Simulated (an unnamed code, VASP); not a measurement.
# Cross-check of SnO2 between VASP and the unnamed code, part 3 of 3

Aim: how closely do two programs agree when they are given the same cell, functional and k mesh? The cell is taken from a series of runs on this material, whose earlier steps may have relaxed, scaled, displaced or heated it; both programs get it as it stands.

VASP 6.6.1 and the unnamed code.

So far: Set-up; VASP: zone-centre phonons, PBE, pair 1; the unnamed code: zone-centre phonons, PBE, pair 1; Differences; the unnamed code: zone-centre phonons, PBE, pair 2; VASP: zone-centre phonons, PBE, pair 2.

## Step 8: unnamed code: zone-centre phonons, PBE, pair 3

Level of this step: the unnamed code beside VASP: Kohn-Sham DFT, plane waves, PBE (unnamed code).

Second derivatives magnify differences that forces hide, and they need a tight electronic threshold.

The cell is taken from a series of runs on this material, whose earlier steps may have relaxed, scaled, displaced or heated it; both programs get it as it stands.

Input file input.yaml:

```yaml
crystal:
  lattice:
    - [3.2564973223, 0.0, 0.0]
    - [-1.6282486611, 2.6859137224, 0.0]
    - [0.0, 0.0, 28.7]
  atoms:
    - { symbol: Sn, position: [0.3320673726, 0.6641347452, 0.3484320557] }
    - { symbol: O, position: [0.6672996471, 0.3345992942, 0.3911249298] }
    - { symbol: O, position: [0.6672996471, 0.3345992942, 0.3057391817] }
  periodic: [true, true, false]
kpoints:
  mp_grid: { grid: [12, 12, 1] }
hamiltonian:
  xc: pbe
  pseudopotentials: { kind: paw, paw: { folder: soft_1 } }
scf:
  occupations: { method: fixed }
output:
  eigenvalues: true
phonons:
  method: dfpt
```

On the command line:

```sh
$ dft run input.yaml --threads 4 --pin off --max-ram 16384MiB --backend cpu --events-out ev --progress --plain --runs-dir out
```

Numbers of over 12 decimals in the logs are rounded to 6 here.

Output:

```text
[...]
Crystal: 3 atoms, lattice volume = 251.029 Å³
Basis set: ecut = 420 eV, 4943 PW (Γ), exchange–correlation on 48×48×384 points (8 copies of the dense FFT grid, shifted against one another)
Bands: 17, of which v1, the nominal top of the filled ones, is band 13 counted from 1 (12 counted from 0)
Symmetry: 4 space group operations
[...]
k-point 2: bands = [... 9 lower, -10.2786, -9.9699, -9.3346, -8.7244, -6.8308, -1.9642, -0.3585, 0.1738]
  k-point 42: bands = [... 9 lower, -11.4186, -11.3298, -9.8771, -8.3513, -4.7047, -2.9783, 0.8338, 0.8681]
[...]
ASR residual: 1.299e-4 → 0.000e0 eV/Å²; symmetrization residual: 1.458e-5 eV/Å²
[...]
ASR residual per site (eV/Å²): 1.30e-4 2.34e-5 2.36e-5
  Γ frequencies (cm⁻¹): -193.21 -121.97 0.00 0.00 0.00 276.35 306.03 477.70 612.89
[...]
[key lines of the parts left out:]
SCF converged after 10 iterations
Free energy (F): -7157.062246 eV
Fermi energy:    -8.279068 eV
```

Elapsed: 50 s, on 4 threads of Arm Neoverse V1, shared host; peak memory 0.98 GiB.

## Step 9: VASP: zone-centre phonons, PBE, pair 3

The same cell, functional and mesh now go to VASP, with its own data sets.

Input file INCAR:

```
SYSTEM = SnO2
PREC = Accurate
ENCUT = 600
EDIFF = 1E-08
NELM = 120
ISMEAR = 0
SIGMA = 0.01
LREAL = .FALSE.
ALGO = Normal
GGA = PE
NBANDS = 19
LORBIT = 11
LWAVE = .FALSE.
LCHARG = .FALSE.
ISIF = 2
LDIPOL = .TRUE.
IDIPOL = 3
DIPOL = 0.5 0.5 0.348
LVHAR = .TRUE.
IBRION = 8
LASPH = .TRUE.
GGA_COMPAT = .FALSE.
EFERMI = MIDGAP
NELMDL = -8
KPAR = 2
```

Input file POSCAR:

```
SnO2
1.0
    3.2564973223      0.0000000000      0.0000000000
   -1.6282486611      2.6859137224      0.0000000000
    0.0000000000      0.0000000000     28.7000000000
Sn O
1 2
Direct
    0.3320673726      0.6641347452      0.3484320557
    0.6672996471      0.3345992942      0.3911249298
    0.6672996471      0.3345992942      0.3057391817
```

Input file KPOINTS:

```
Automatic mesh
0
Gamma
12 12 1
0 0 0
```

The projector-augmented-wave data sets are Sn_d and O (PBE family, release 64).

On the command line:

```sh
$ mpirun -np 2 vasp_std
```

Output:

```text
[... set-up lines as in an earlier step ...]
 entering main loop
       N       E                     dE             d eps       ncg     rms          rms(c)
DAV:   1     0.246277443142E+03    0.24628E+03   -0.12305E+04  1842   0.124E+03
DAV:   2     0.170801842372E+02   -0.22920E+03   -0.22075E+03  2279   0.281E+02
DAV:   3    -0.184984625017E+02   -0.35579E+02   -0.35262E+02  1895   0.132E+02
DAV:   4    -0.196641769371E+02   -0.11657E+01   -0.11646E+01  2294   0.290E+01
[...]
DAV:  26    -0.166511552147E+02   -0.40612E-07   -0.23739E-10  1792   0.177E-04    0.113E-05
DAV:  27    -0.166511552475E+02   -0.32836E-07   -0.31681E-11  1622   0.850E-05    0.675E-06
DAV:  28    -0.166511552550E+02   -0.74729E-08    0.82825E-11  1600   0.643E-05
   1 F= -.16651155E+02 E0= -.16651155E+02  d E =-.138988E-98
 Linear response reoptimize wavefunctions to high precision
DAV:   1    -0.166511552597E+02   -0.47594E-08    0.11659E-10  1572   0.443E-05
DAV:   2    -0.166511552598E+02   -0.43656E-10    0.11730E-10  1334   0.172E-05
 Linear response DOF=           6
 Linear response progress:
[...]
RMM:  11    -0.357727766722E+00    0.13584E-06   -0.71577E-08  3312   0.306E-04    0.202E-05
RMM:  12    -0.357727873631E+00   -0.10691E-06   -0.24427E-08  3548   0.144E-04    0.102E-05
RMM:  13    -0.357727865934E+00    0.76972E-08   -0.13171E-08  3244   0.745E-05    0.186E-06
 first order change of Fermi-energy   0.69994E-01
 force on displaced ion       2 direction 2 :  -0.000  -1.896  -0.559
 Linear response progress:
  Degree of freedom:   6/  6
       N       E                     dE             d eps       ncg     rms          rms(c)
RMM:   1    -0.407074031946E+00   -0.40707E+00    0.30682E-01  3733   0.420E+00
RMM:   2    -0.391333636687E+00    0.15740E-01   -0.21497E-02  3145   0.106E+00    0.440E-01
RMM:   3    -0.394113342333E+00   -0.27797E-02   -0.21248E-02  3038   0.804E-01    0.545E-01
RMM:   4    -0.389224488412E+00    0.48889E-02   -0.55005E-03  2913   0.442E-01    0.668E-02
[...]
RMM:  22    -0.390141302394E+00   -0.41235E-07   -0.24712E-09  3239   0.381E-05    0.235E-07
RMM:  23    -0.390141322865E+00   -0.20471E-07    0.29662E-09  3027   0.353E-05    0.129E-07
RMM:  24    -0.390141331753E+00   -0.88882E-08   -0.42345E-09  2824   0.346E-05    0.532E-08
 first order change of Fermi-energy  -0.78131E+00
 force on displaced ion       2 direction 3 :  -0.000  -0.646 -17.341
 Linear response finished
```

Hardware: 2 MPI ranks of Intel Xeon Platinum 8488C (Sapphire Rapids), shared host.

From OUTCAR (step 9):

```text
  Total       -3.4988177     -1.0639447      0.0706674     -0.0000000      0.0000000      0.0000000
  in kB      -22.3309508     -6.7905503      0.4510299     -0.0000000      0.0000000      0.0000000
  external PRESSURE =      -9.5568237 kB  Pullay stress =       0.0000000 kB

 POSITION                                       TOTAL-FORCE (eV/Angst)
 -----------------------------------------------------------------------------------
      0.00000      1.78381     10.00000        -0.000000     -0.018522      0.000000
      1.62825      0.89870     11.22529         0.000000      0.009261      0.060613
      1.62825      0.89870      8.77471         0.000000      0.009261     -0.060613
 -----------------------------------------------------------------------------------
    total drift:                               -0.000000      0.000242     -0.000065

[... 1 part as in an earlier step ...]

[... 1 further part left out ...]
```

## Step 10: Comparison

The two programs side by side:

```
                              quantity  unnamed  VASP  difference
frequency 3 of the sorted lists (cm⁻¹)     0.0  -35.9       +35.9
```

That frequency is where the two lists differ most. Here are all the zone-centre modes by rising frequency (cm⁻¹; imaginary ones negative). Three are rigid translations and should lie at zero:

```
program                                                          modes
 unnamed     -193.2, -122.0, 0.0, 0.0, 0.0, 276.4, 306.0, 477.7, 612.9
   VASP  -186.4, -112.3, -35.9, -0.2, -0.2, 282.0, 311.0, 503.0, 614.1
```

Not compared: the zone-centre modes one by one (VASP has an acoustic mode far from zero). Where the cell holds vacuum, a pressure given here is an average over it and none of the material.

## Step 11: What came out

| Property | Result |
| --- | --- |
| difference in frequency 3 of the sorted lists (zone-centre phonons, PBE, pair 1) | 37 cm⁻¹ |
| difference in frequency 3 of the sorted lists (zone-centre phonons, PBE, pair 2) | 37 cm⁻¹ |
| difference in frequency 3 of the sorted lists (zone-centre phonons, PBE, pair 3) | 36 cm⁻¹ |

**Reading.** The difference in frequency 3 of the sorted lists is 37 cm⁻¹ (zone-centre phonons, PBE, pair 1). What causes the difference of the zone-centre phonons, PBE, pair 1 pair stays open here. What causes the difference of the zone-centre phonons, PBE, pair 2 pair stays open here. What causes the difference of the zone-centre phonons, PBE, pair 3 pair stays open here. How closely two codes agree says nothing of how well the functional describes the real material.

## A fault in the set-up: the dipole correction in a response run

Steps 2 and 6, named below, aren't in this part.

The input of VASP's phonon run in step 6 combines linear response (IBRION = 8) with the dipole correction (LDIPOL). VASP doesn't warn of that, but in this version the combination can spoil the modes that move atoms along the normal. The modes show it: a free slab can be moved in any direction at no cost, so three of them must be zero, yet only two lie within 10 cm⁻¹ of zero.

The rerun leaves the dipole correction out. Changes to INCAR:

```diff
-LDIPOL = .TRUE.
-IDIPOL = 3
-DIPOL = 0.5 0.5 0.348
-LVHAR = .TRUE.
-KPAR = 2
+KPAR = 8
```

KPAR shares the k points among the ranks. The runs side by side:

| run | LDIPOL |
| --- | --- |
| first run | on |
| rerun | off |
| finite displacements | on |

The modes in cm⁻¹, with imaginary ones negative and each column sorted, so that a row need not be the same vibration throughout:

| no. | first run | rerun | finite displacements |
| --- | --- | --- | --- |
| 1 | -167.2 | -167.1 | -169.5 |
| 2 | -100.9 | -100.9 | -103.7 |
| 3 | -36.7 | -0.1 | -0.1 |
| 4 | -0.1 | 0.0 | -0.1 |
| 5 | 0.0 | 0.3 | 0.2 |
| 6 | 292.8 | 292.8 | 292.7 |
| 7 | 314.8 | 314.8 | 314.7 |
| 8 | 510.5 | 483.6 | 486.1 |
| 9 | 615.7 | 615.0 | 614.8 |

Finite displacements (IBRION = 6) are an independent check, and do work with the dipole correction. Row by row, the rerun and that check differ by at most 2.8 cm⁻¹. The first run was on 2 MPI ranks of Intel Xeon Platinum 8488C (Sapphire Rapids), shared host. The new runs used another build of VASP 6.6.1, on 8 MPI ranks of AMD EPYC (Zen 3) in a virtual machine, shared host.

Other runs of this study shared this setting, and were rerun too (modes are numbered from the lowest):

| run | quantity | first | rerun |
| --- | --- | --- | --- |
| PBE phonon run, first cell vector 3.225 Å (step 2) | mode 3 (cm⁻¹) | -36.5 | -0.2 |
|  | mode 8 (cm⁻¹) | 510.5 | 483.6 |
| PBE phonon run, first cell vector 3.256 Å (step 9) | mode 3 (cm⁻¹) | -35.9 | -0.2 |
|  | mode 8 (cm⁻¹) | 503.0 | 476.5 |

Row by row, the first run and the rerun differ most at no. 3 (-36.7 against -0.1 cm⁻¹) and no. 8 (510.5 against 483.6 cm⁻¹). The new values replace the first ones. The other numbers above are still those of the first settings.

[Lines on the potential files, build, host, timing and source positions are cut from VASP's logs without a mark.]

[Logs are printed without paths, hosts, clocks, repeated set-up lines and the standing remarks that a program may print on its own settings, such as how far it seeks lower states.]

[Hosts, paths, dates, database ids (printed as entryN), source tags and the programs' standing remarks are cut or masked in the printed files.]

[VASP runs that did not converge can be left out without a line of their own.]
